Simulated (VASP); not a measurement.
# Ba8Zn3O11 in VASP: a series of runs

Ba8Zn3O11 is run at these levels: PBE; tasks: single point.

All numbers are computed with VASP 6.6.1; they aren't measurements. Logs are shortened: lines on timing, memory, paths and dates and some standing lists are left out, and cuts for length are marked.

## 1. The cell of the first run

The cell holds a disordered packing, 22 atoms: a = 7.537 Å, b = 7.670 Å, c = 7.304 Å, α = 94.70°, β = 87.83°, γ = 90.66°.

## 2. Single point, PBE

INCAR reads:

```
SYSTEM = Ba8Zn3O11
PREC     = Accurate       ! precision mode
ENCUT    = 1000           ! plane-wave cutoff, eV
EDIFF    = 1E-6           ! SCF threshold, eV
ISMEAR   = -1             ! smearing method
SIGMA    = 0.293          ! smearing width, eV
LREAL    = Auto         
LASPH    = .True.         ! aspherical terms in the spheres
NELM     = 120            ! most SCF steps
ALGO     = Normal         ! electronic algorithm
ISIF     = 2              ! what is computed and relaxed
LWAVE    = .False.        ! write WAVECAR
LCHARG   = .False.        ! write CHGCAR
GGA      = PE             ! functional
NBANDS   = 108            ! bands
ISYM     = 0            
GGA_COMPAT= .False.
```

KPOINTS reads:

```
Automatic mesh
0
Gamma
  1 1 1
  0 0 0
```

POSCAR reads:

```
Ba8Zn3O11
1.0
    7.5350960000     -0.0410920000      0.1399040000
   -0.0410920000      7.6639600000     -0.3067190000
    0.1399040000     -0.3067190000      7.2967150000
Ba O Zn
8 11 3
Direct
    0.3609861729      0.2006361429      0.7397935246
    0.6822376711      0.6672767110      0.7479370739
    0.8429837801      0.1454218442      0.5059037992
    0.4315526095      0.5793525545      0.0600727176
    0.0016452711      0.8205939581      0.1607714675
    0.6852274241      1.0361819084      0.9751998839
    0.0270315265      0.3497111529      0.9864420135
    0.3717882519      0.0351284218      0.2712883662
    0.5515435058      0.9787946492      0.5754257599
   -0.0735668209      0.8586373671      0.7711372429
    1.1178757871     -0.0010001183      0.5099892144
    0.1614237624      0.5664606692      0.3003520653
   -0.1493806276      0.5620850540      0.0319045095
    0.2612177559      0.5022099762      0.7022525798
    0.3859270087      0.9304673542      0.9196856783
    0.5970737263      0.5148262189      0.4283679684
    0.5629582073      0.2747889614     -0.0378081246
    0.9953725447      0.2626218583      0.2895698288
    0.6055921549      0.7523503140      0.1752670032
    0.1242664933      0.8356229811      0.6383195816
    0.7791486435      0.4645697261      0.2592797375
    0.3699408451      0.4957042906      0.4551242196
```

Potentials or basis: VASP PAW PBE potentials, release 64 (Ba_sv, O_h, Zn).

Run with:

```
> cat potpaw_PBE.64/Ba_sv/POTCAR potpaw_PBE.64/O_h/POTCAR potpaw_PBE.64/Zn/POTCAR > POTCAR
> mpirun -np 1 vasp_gam > vasp.out
```

OUTCAR:

```text
SYSTEM = Ba8Zn3O11
   PREC = Accurate
   ENCUT = 1000
   EDIFF = 1E-6
   ISMEAR = -1
   LREAL = Auto
   LASPH = .True.
   NELM = 120
   ISIF = 2
   GGA = PE
   ISYM = 0

 ion  position               nearest neighbor table
   1  0.361  0.201  0.740-  17 2.30   9 2.45  14 2.48  15 2.56  11 2.88  22 3.20   7 3.21  20 3.35
                             6 3.36   8 3.55   4 3.62   3 3.97   8 4.19   2 4.30   3 4.32
   2  0.682  0.667  0.748-  10 2.34  16 2.62  13 2.66   9 2.98   4 3.02   6 3.16  22 3.42  20 3.64
                            21 3.82   5 4.02   7 4.11   1 4.30   3 4.34   3 4.41
   3  0.843  0.145  0.506-  18 2.17  11 2.37   9 2.58  10 3.13  21 3.21  20 3.42   5 3.58   6 3.74
                             1 3.97   7 4.01   8 4.05   6 4.12   1 4.32   2 4.34   8 4.34   7 4.39
   4  0.432  0.579  0.060-  19 2.01  17 2.58  12 2.64  14 2.97  15 2.99   2 3.02  22 3.02  16 3.09
                            21 3.21   7 3.54   1 3.62   8 3.73   5 3.77   6 4.05   8 4.58   6 4.59
   5  0.002  0.821  0.161-  13 2.42  12 2.60  11 2.95  10 2.96  19 3.02  21 3.30   6 3.31   8 3.31
                             3 3.58  20 3.63   7 3.73   4 3.77   2 4.02   7 4.35   4 4.72
   6  0.685  0.036  0.975-  17 2.07  15 2.43  10 2.63  19 2.77   9 3.12   8 3.14   2 3.16   5 3.31
                             1 3.36   7 3.50   3 3.74  21 3.81   4 4.05   3 4.12   4 4.59
   7  0.027  0.350  0.986-  13 2.11  18 2.37  21 2.78  12 2.93  14 2.98   1 3.21   6 3.50   4 3.54
                             5 3.73   3 4.01   2 4.11   8 4.28   5 4.35   3 4.39
   8  0.372  0.035  0.271-  11 2.57  15 2.63   9 2.71  19 2.84   6 3.14   5 3.31   1 3.55  20 3.64
                            22 3.67   4 3.73   3 4.05   1 4.19   7 4.28   3 4.34   4 4.58
   9  0.552  0.979  0.575-   1 2.45   3 2.58   8 2.71   2 2.98   6 3.12
  10  0.926  0.859  0.771-  20 1.75   2 2.34   6 2.63   5 2.96   3 3.13
  11  0.118  0.999  0.510-  20 1.63   3 2.37   8 2.57   1 2.88   5 2.95
  12  0.161  0.566  0.300-  22 2.07   5 2.60   4 2.64   7 2.93
  13  0.851  0.562  0.032-  21 1.93   7 2.11   5 2.42   2 2.66
  14  0.261  0.502  0.702-  22 1.95   1 2.48   4 2.97   7 2.98
  15  0.386  0.930  0.920-   6 2.43   1 2.56   8 2.63   4 2.99
  16  0.597  0.515  0.428-  22 1.72  21 1.83   2 2.62   4 3.09
  17  0.563  0.275  0.962-   6 2.07   1 2.30   4 2.58
  18  0.995  0.263  0.290-   3 2.17   7 2.37
  19  0.606  0.752  0.175-   4 2.01   6 2.77   8 2.84   5 3.02
  20  0.124  0.836  0.638-  11 1.63  10 1.75   1 3.35   3 3.42   5 3.63   8 3.64   2 3.64
  21  0.779  0.465  0.259-  16 1.83  13 1.93   7 2.78   3 3.21   4 3.21   5 3.30   6 3.81   2 3.82

  22  0.370  0.496  0.455-  16 1.72  14 1.95  12 2.07   4 3.02   1 3.20   2 3.42   8 3.67

IMPORTANT INFORMATION: All symmetrisations will be switched off!
NOSYMM: (Re-)initialisation of all symmetry stuff for point group C_1.

----------------------------------------------------------------------------------------

                                     Primitive cell

  volume of cell :     420.5079

  direct lattice vectors                    reciprocal lattice vectors
     7.535096000 -0.041092000  0.139904000     0.132762428  0.000610988 -0.002519845
    -0.041092000  7.663960000 -0.306719000     0.000610988  0.130703536  0.005482437
     0.139904000 -0.306719000  7.296715000    -0.002519845  0.005482437  0.137326743

  length of vectors
     7.536506711  7.670205211  7.304498577     0.132787745  0.130819895  0.137459234

  position of ions in fractional coordinates (direct lattice)
     0.360986173  0.200636143  0.739793525
     0.682237671  0.667276711  0.747937074
     0.842983780  0.145421844  0.505903799
     0.431552610  0.579352554  0.060072718
     0.001645271  0.820593958  0.160771467
     0.685227424  0.036181908  0.975199884
[... 14 lines left out ...]
     0.779148644  0.464569726  0.259279738
     0.369940845  0.495704291  0.455124220

  ion indices of the primitive-cell ions
   primitive index   ion index
                 1           1
                 2           2
                 3           3
                 4           4
                 5           5
                 6           6
[... 14 lines left out ...]
                21          21
                22          22

----------------------------------------------------------------------------------------

 KPOINTS: Automatic mesh

Automatic generation of k-mesh.
 Grid dimensions read from file:
 generate k-points for:    1    1    1

 Generating k-lattice:

  Cartesian coordinates                     Fractional coordinates (reciprocal lattice)
     0.132762428  0.000610988 -0.002519845     1.000000000 -0.000000000  0.000000000
     0.000610988  0.130703536  0.005482437    -0.000000000  1.000000000  0.000000000
    -0.002519845  0.005482437  0.137326743    -0.000000000  0.000000000  1.000000000

  Length of vectors
     0.132787745  0.130819895  0.137459234

  Shift w.r.t. Gamma in fractional coordinates (k-lattice)
     0.000000000  0.000000000  0.000000000

 Subroutine IBZKPT returns following result:
 ===========================================

 Found      1 irreducible k-points:

 Following reciprocal coordinates:
            Coordinates               Weight
  0.000000  0.000000  0.000000      1.000000
   k-points           NKPTS =      1   k-points in BZ     NKDIM =      1   number of bands    NBANDS=    108
   number of dos      NEDOS =    301   number of ions     NIONS =     22
   total plane-waves  NPLWV = 512000
   dimension x,y,z NGX =    80 NGY =   80 NGZ =   80
   dimension x,y,z NGXF=   160 NGYF=  160 NGZF=  160
   ions per type =               8  11   3
   NGX,Y,Z   is equivalent  to a cutoff of  17.65, 17.34, 18.21 a.u.
   NGXF,Y,Z  is equivalent  to a cutoff of  35.29, 34.68, 36.42 a.u.
 SYSTEM =  Ba8Zn3O11
   PREC   = accura    normal or accurate (medium, high low for compatibility)
   ISTART =      0    job   : 0-new  1-cont  2-samecut
   ICHARG =      2    charge: 1-file 2-atom 10-const
   ISPIN  =      1    spin polarized calculation?
   LNONCOLLINEAR =      F non collinear calculations
   LSORBIT =      F    spin-orbit coupling
   LASPH  =      T    aspherical Exc in radial PAW
   ENCUT  = 1000.0 eV  73.50 Ry    8.57 a.u.  19.43 19.78 18.83*2*pi/ulx,y,z
   NELM   =    120;   NELMIN=  2; NELMDL= -5     # of ELM steps
   EDIFF  = 0.1E-05   stopping-criterion for ELM
   LREAL  =      T    real-space projection
   EDIFFG = 0.1E-04   stopping-criterion for IOM
   NSW    =      0    number of steps for IOM
   IBRION =     -1    ionic relax: 0-MD 1-quasi-New 2-CG
   NFREE  =      0    steps in history (QN), initial steepest desc. (CG)
   ISIF   =      2    stress and relaxation
   ISYM   =      0    0-nonsym 1-usesym 2-fastsym
   POTIM  = 0.5000    time-step for ionic-motion
   TEBEG  =    0.0;   TEEND  =   0.0 temperature during run
   PSTRESS=    0.0 pullay stress
   NELECT =     182.0000    total number of electrons
   NUPDOWN=      -1.0000    fix difference up-down
   EMIN   =  10.00;   EMAX   =-10.00  energy-range for DOS
   EFERMI =   0.00;   METHOD = LEGACY
   ISMEAR =    -1;   SIGMA  =   0.29  broadening in eV -4-tet -1-fermi 0-gaus
   EFERMI_NEDOS =   21; number of points for ismear=-14 and -15
   IALGO  =     38    algorithm
   IMIX   =      4    mixing-type and parameters
     AMIX     =   0.40;   BMIX     =  1.00
     AMIX_MAG =   1.60;   BMIX_MAG =  1.00
  volume/ion in A,a.u.               =      19.11       128.99
  Fermi-wavevector in a.u.,A,eV,Ry     =   1.238342  2.340127 20.864406  1.533491
  Thomas-Fermi vector in A             =   2.372871
   LORBIT       =      0    0 simple, 1 ext, 2 COOP (PROOUT), +10 PAW based schemes
   GGA     = PE    functional components
   LHFCALC =     F    Hartree Fock is set to
   AEXX    =    0.0000 exact exchange contribution
   IVDW    =     0    specifies the selected vdW correction
   LEPSILON=     F    determine dielectric tensor
   LRPA    =     F    only Hartree local field effects (RPA)
 non-spin polarized calculation
  energy-cutoff  :     1000.00
  volume of cell :      420.51
 maximum number of plane-waves:     15108
 NGX is ok and might be reduce to    80
   NGX = 39   NGY = 39   NGZ = 37

 number of electron     182.0000001 magnetization

 Free energy of the ion-electron system (eV)
  ---------------------------------------------------
  ext. energy  EPLUGINS =         0.00000000
  ---------------------------------------------------
  free energy    TOTEN  =      -102.81840014 eV

  energy without entropy =     -101.88956859  energy(sigma->0) =     -102.35398437

 E-fermi :   3.1326     XC(G=0):  -9.6328

 val. band max:        2.3575569242   @ k =   0.0000   0.0000   0.0000
 cond. band min:       3.5202742266   @ k =   0.0000   0.0000   0.0000
 fundamental gap:      1.1627173025
 Fermi energy:         3.1325759751

 k-point     1 :       0.0000    0.0000    0.0000
  band No.  band energies     occupation
      1     -24.9112      2.00000
      2     -24.5989      2.00000
      3     -24.4654      2.00000
      4     -24.3588      2.00000
      5     -23.9318      2.00000
      6     -23.8580      2.00000
[... 95 lines left out ...]
    102       6.3885      0.00003
    103       6.5670      0.00002
 [bands above 103 left out]

------------------------ aborting loop because EDIFF is reached ----------------------------------------

  FORCE on cell =-STRESS in cart. coord.  units (eV):
  Direction    XX          YY          ZZ          XY          YZ          ZX
  --------------------------------------------------------------------------------------
  -------------------------------------------------------------------------------------
  Total       40.8258407     43.4310514     33.9610694      2.6721012     -1.6297436    -11.8904707
  in kB      155.5505381    165.4766517    129.3950726     10.1809729     -6.2094863    -45.3038831
  external PRESSURE =     150.1407541 kB  Pullay stress =       0.0000000 kB

 VOLUME and BASIS-vectors are now :
 -----------------------------------------------------------------------------
  energy-cutoff  :     1000.00
  volume of cell :      420.51
      direct lattice vectors                 reciprocal lattice vectors
     7.535096000 -0.041092000  0.139904000     0.132762428  0.000610988 -0.002519845
    -0.041092000  7.663960000 -0.306719000     0.000610988  0.130703536  0.005482437
     0.139904000 -0.306719000  7.296715000    -0.002519845  0.005482437  0.137326743

 POSITION                                       TOTAL-FORCE (eV/Angst)
 -----------------------------------------------------------------------------------
      2.81532      1.29592      5.38703        -1.091197     -1.592713     -1.830515
      5.21795      4.85654      5.34826        -0.614239     -0.017901     -2.451583
      6.41677      0.92470      3.76477        -2.068513     -0.445149      3.550140
      3.23639      4.40398      0.32101        -4.646924     -2.699526     -1.192059
      0.00117      6.23962      0.92164         0.131223     -0.530579     -0.011857
      5.29820     -0.04997      7.20052         2.293794     -3.835972      0.099544
[... 14 lines left out ...]
      5.88814      3.44890      1.85840         0.088431      0.212701      0.306702
      2.83084      3.64426      3.22063        -4.911548      0.922942      0.736161
 -----------------------------------------------------------------------------------
    total drift:                               -0.063616      0.180486     -0.361132

  FREE ENERGIE OF THE ION-ELECTRON SYSTEM (eV)
  ---------------------------------------------------
  free  energy   TOTEN  =      -102.8184001380 eV

  energy  without entropy=     -101.8895685924  energy(sigma->0) =     -102.35398437
```

It took 4.1 min on 1 thread of Intel Xeon Platinum 8375C at 2.90GHz (Ice Lake), shared host; peak memory 0.92 GiB.

What came out:

| Item | Value |
| --- | --- |
| Free energy | -102.8184 eV |
| Pressure | 15.0 GPa |
| Largest force | 7.363 eV/Å |

Forces in eV/Å, atoms in the order of the input:
```
Ba  -1.091 -1.593 -1.831
Ba  -0.614 -0.018 -2.452
Ba  -2.069 -0.445  3.550
Ba  -4.647 -2.700 -1.192
Ba   0.131 -0.531 -0.012
Ba   2.294 -3.836  0.100
Ba   3.171 -2.247 -1.644
Ba   0.168 -0.088  1.281
O    0.720  0.172 -0.874
O   -1.596  0.392  2.551
O    1.294  4.474 -5.155
O    0.984  0.953 -0.414
O   -1.552  1.210  0.017
O    0.014  0.922 -0.138
O   -1.168 -0.970  1.010
O    3.079 -1.188  0.475
O   -0.126  4.679  1.026
O   -0.304  0.660 -2.645
O    3.455  5.085  2.106
Zn   2.680 -6.067  3.197
Zn   0.088  0.213  0.307
Zn  -4.912  0.923  0.736
```

Caveat: the k points lie up to 0.86 Å⁻¹ apart, too coarse for converged energies, forces and pressures; the atoms stand as in a frame of molecular dynamics; so wide a smearing shifts energies and pressures; spin-orbit coupling is left out, which moves the levels of the heavy elements.

(Continued in part 2 of 2.)

A second look at the settings:

A setting needs another look in one of the VASP runs behind these results (Ba8Zn3O11, PBE, 1×1×1 mesh). LREAL = Auto evaluates the projectors on a real-space grid. That approximation is meant to save time in large cells, and LREAL = .FALSE. avoids its error.

The run was repeated with this line in the INCAR, and nothing else changed:

```
LREAL = .FALSE.
```

|  | first run | second run |
| --- | --- | --- |
| energy per atom, σ → 0 (eV) | -4.6525 | -4.6464 |
| pressure (GPa) | 15.01 | 15.79 |
| largest force on an atom (eV/Å) | 7.363 | 7.343 |

With the change the pressure rises by 0.78 GPa and the energy per atom rises by 0.0061 eV. As far as this setting goes, the second run's values are the better ones. The other settings and the input cell are as before, and weren't tested.

Both runs used VASP 6.6.1, the later one in a build with local bug fixes that don't change this comparison. The second took 175 s on one core of an Intel Xeon 6975P-C, on a shared host.
